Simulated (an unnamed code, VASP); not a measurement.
# HfS2 at 9 levels of theory: results, times and hardware

The system is a crystal of composition HfS2. A run at the G₀W₀@PBE level (3 atoms, 6×6×4 k mesh) finished in 3.0 min in the unnamed code, on one NVIDIA H100 GPU and 2 threads of an AMD EPYC 7R13 (Zen 3).

Cell: 3 atoms, space group P-3m1, edges of 3.630, 3.630 and 5.879 Å, angles of 90°, 90° and 120°, 22.36 Å³ per atom. Single points, computed with the unnamed code. Settings: a 6×6×4 k mesh; no spin polarisation.

| Method | Basis | Gap (eV) | Pressure (GPa) | Largest force (eV/Å) | Wall time | Hardware | Notes |
| --- | --- | --- | --- | --- | --- | --- | --- |
| PBE | PAW, 420 eV | 1.04 | 2.2 | 0.114 | 1.3 s | 4 threads, Arm Neoverse N1 | also forces and stress |
| r²SCAN | PAW, 500 eV | 1.36 | 1.0 | 0.043 | 1.7 s | 4 threads, Arm Neoverse V2 | also forces and stress |
| HSE06 | PAW, 420 eV | 1.87 | 1.3 | 0.059 | 41 s | 1 × NVIDIA H100 + 2 threads, AMD EPYC 7R13 (Zen 3) | also forces, stress and bands on a path |
| PBE0 | PAW, 420 eV | 2.56 | 1.3 | 0.056 | 39 s | 4 threads, Intel Xeon Platinum 8488C (Sapphire Rapids) | also forces, stress and bands on a path |
| G₀W₀@HSE06 | PAW, 420 eV | 2.34 | – | – | 2.0 min | 1 × NVIDIA H100 + 2 threads, AMD EPYC 7R13 (Zen 3) | 497 empty bands; screening to 220 eV; contour deformation |
| G₀W₀@PBE | PAW, 420 eV | 1.97 | – | – | 3.0 min | 1 × NVIDIA H100 + 2 threads, AMD EPYC 7R13 (Zen 3) | 913 empty bands; screening to 300 eV; contour deformation |
| G₀W₀@PBE0 | PAW, 420 eV | 2.53 | – | – | 4.1 min | 1 × NVIDIA H100 + 2 threads, AMD EPYC 7R13 (Zen 3) | 497 empty bands; screening to 220 eV; contour deformation |

No ratio to PBE is drawn for the higher levels, since the runs differ in hardware and settings. The gap is 0.83 eV wider with HSE06 than with PBE. The 2.34 eV of G₀W₀@HSE06 is a quasiparticle gap; its starting point has 1.87 eV.

Another cell: 3 atoms, space group P-3m1, edges of 3.640, 3.640 and 6.056 Å, angles of 90°, 90° and 120°, 23.16 Å³ per atom. Single points, run with VASP 6.6.1. Settings: no spin polarisation.

| Method | Basis | k mesh | Gap (eV) | Pressure (GPa) | Largest force (eV/Å) | Hardware | Notes |
| --- | --- | --- | --- | --- | --- | --- | --- |
| PBE | PAW (Hf_sv_GW, S_GW), 500 eV | 4×4×2 | 1.19 | 2.0 | 0.183 | 1 MPI rank, Intel Xeon Platinum 8488C (Sapphire Rapids) | also forces, stress and fields on a grid |
| r²SCAN | PAW (Hf_pv, S), 520 eV | 8×8×6 | 1.53 | 0.0 | 0.016 | 1 MPI rank, Intel Xeon 6975P-C (Granite Rapids) | also forces, stress and bands on a path |
| HSE06 | PAW (Hf_pv, S), 520 eV | 4×4×3 | 2.10 | 0.0 | 0.108 | 1 MPI rank, Intel Xeon Platinum 8259CL (Cascade Lake) | PRECFOCK = Fast; also forces, stress and bands on a path |
| HSE06 | PAW (Hf_pv, S), 400 eV | 5×5×3 | 2.12 | −0.2 | 0.100 | 1 × NVIDIA H100 + 1 MPI rank, AMD EPYC 7R13 (Zen 3) | also forces and stress |
| G₀W₀@PBE | PAW (Hf_sv_GW, S_GW), 300 eV | 4×4×2 | 2.11 | – | – | 4 MPI ranks, Intel Xeon 6975P-C (Granite Rapids) | 124 bands; screening to 150 eV; PRECFOCK = Low |
| evGW₀@LDA | PAW (Hf_sv_GW, S_GW), 500 eV | 4×4×2 | 2.33 | – | – | 1 MPI rank, Intel Xeon Platinum 8488C (Sapphire Rapids) | 169 bands; screening to 100 eV; 4 iterations; PRECFOCK = Fast |

The 2.11 eV of G₀W₀@PBE is a quasiparticle gap; its starting point has 1.19 eV.

The starting cell is the same as just above. Relaxations of cell and atoms, computed with the unnamed code. Settings: no spin polarisation.

| Method | Basis | k mesh | Relaxed volume (Å³/atom) | Gap (eV) | Wall time | Hardware | Notes |
| --- | --- | --- | --- | --- | --- | --- | --- |
| PBE | PAW, 420 eV | 8×8×5 | 26.40 | 1.26 | 88 s | 2 threads, Intel Xeon at 2.5 GHz (Skylake/Cascade Lake) |  |
| r²SCAN | PAW, 500 eV | 9×9×5 | 23.56 | 1.58 | 35 s | 2 threads, Arm Neoverse V1 | also fields on a grid |
| HF | PAW, 420 eV | 4×4×3 | 31.37 | 8.78 | 6.9 min | 2 threads, Arm Neoverse V1 |  |
| HSE06 | PAW, 420 eV | 6×6×4 | 25.69 | 2.13 | 4.4 min | 1 × NVIDIA H100 + 2 threads, AMD EPYC 7R13 (Zen 3) | also fields on a grid |

No ratio to PBE is drawn for r²SCAN or HSE06, since the runs differ in hardware and settings.

The r²SCAN (unnamed code, relaxation) run was launched with `dft run input.yaml --threads 2 --pin off --max-ram 5120MiB --backend cpu --events-out ev --progress --plain --runs-dir out`.

Each time is the wall time of a single run on a shared host, where other jobs can slow it. Other jobs may have used the GPU too. The unnamed code was a development build of December 2026, and later builds may differ in speed. Gaps are read on the k mesh, which can miss the band edges. Results belong to these settings; their convergence is not shown here.

Follow-up:

The output of one of the VASP runs behind these results (HfS2, GW on LDA, 4×4×2 mesh) holds a warning:

```
Automatic setting of frequency mesh for GW failed. Frequency mesh
properly not suitable for determining QP energies. Consider
increasing number of kpoints.
```

The frequency grid, with NOMEGA = 64 and OMEGAMAX left to VASP, is too coarse for a Kohn–Sham gap of 1.01 eV. By default VASP stretches the grid to reach the deepest valence level, and Hf_sv_GW holds deep semicore states, so few points are left for the transitions near the gap. The warning speaks of k-points, but it appears when OMEGAMAX/NOMEGA is more than about half the Kohn–Sham gap, and a denser frequency grid ends it on the same k mesh.

So the calculation was run again with these lines in the INCAR, and nothing else changed:

```
NOMEGA = 96
OMEGAMAX = 30
```

The warning no longer appears. A third run, with NOMEGA = 192, tests whether that is enough.

|  | first run | second run | third run |
| --- | --- | --- | --- |
| quasiparticle gap (eV) | 2.33 | 2.19 | 2.16 |
| least direct quasiparticle gap (eV) | 3.27 | 3.12 | 3.09 |

The coarse grid made the gap 0.14 eV wider than the second run's. Refining further moves it by only 0.03 eV, so about 2.16 eV is the value to keep from these settings. The k mesh, the bands and the response cutoff are unchanged, so this says nothing about their convergence.

All runs used VASP 6.6.1, the later ones in a build with local bug fixes that don't change this comparison.

Launch command of one of the VASP runs: `mpirun -np 1 vasp_std > vasp.out`
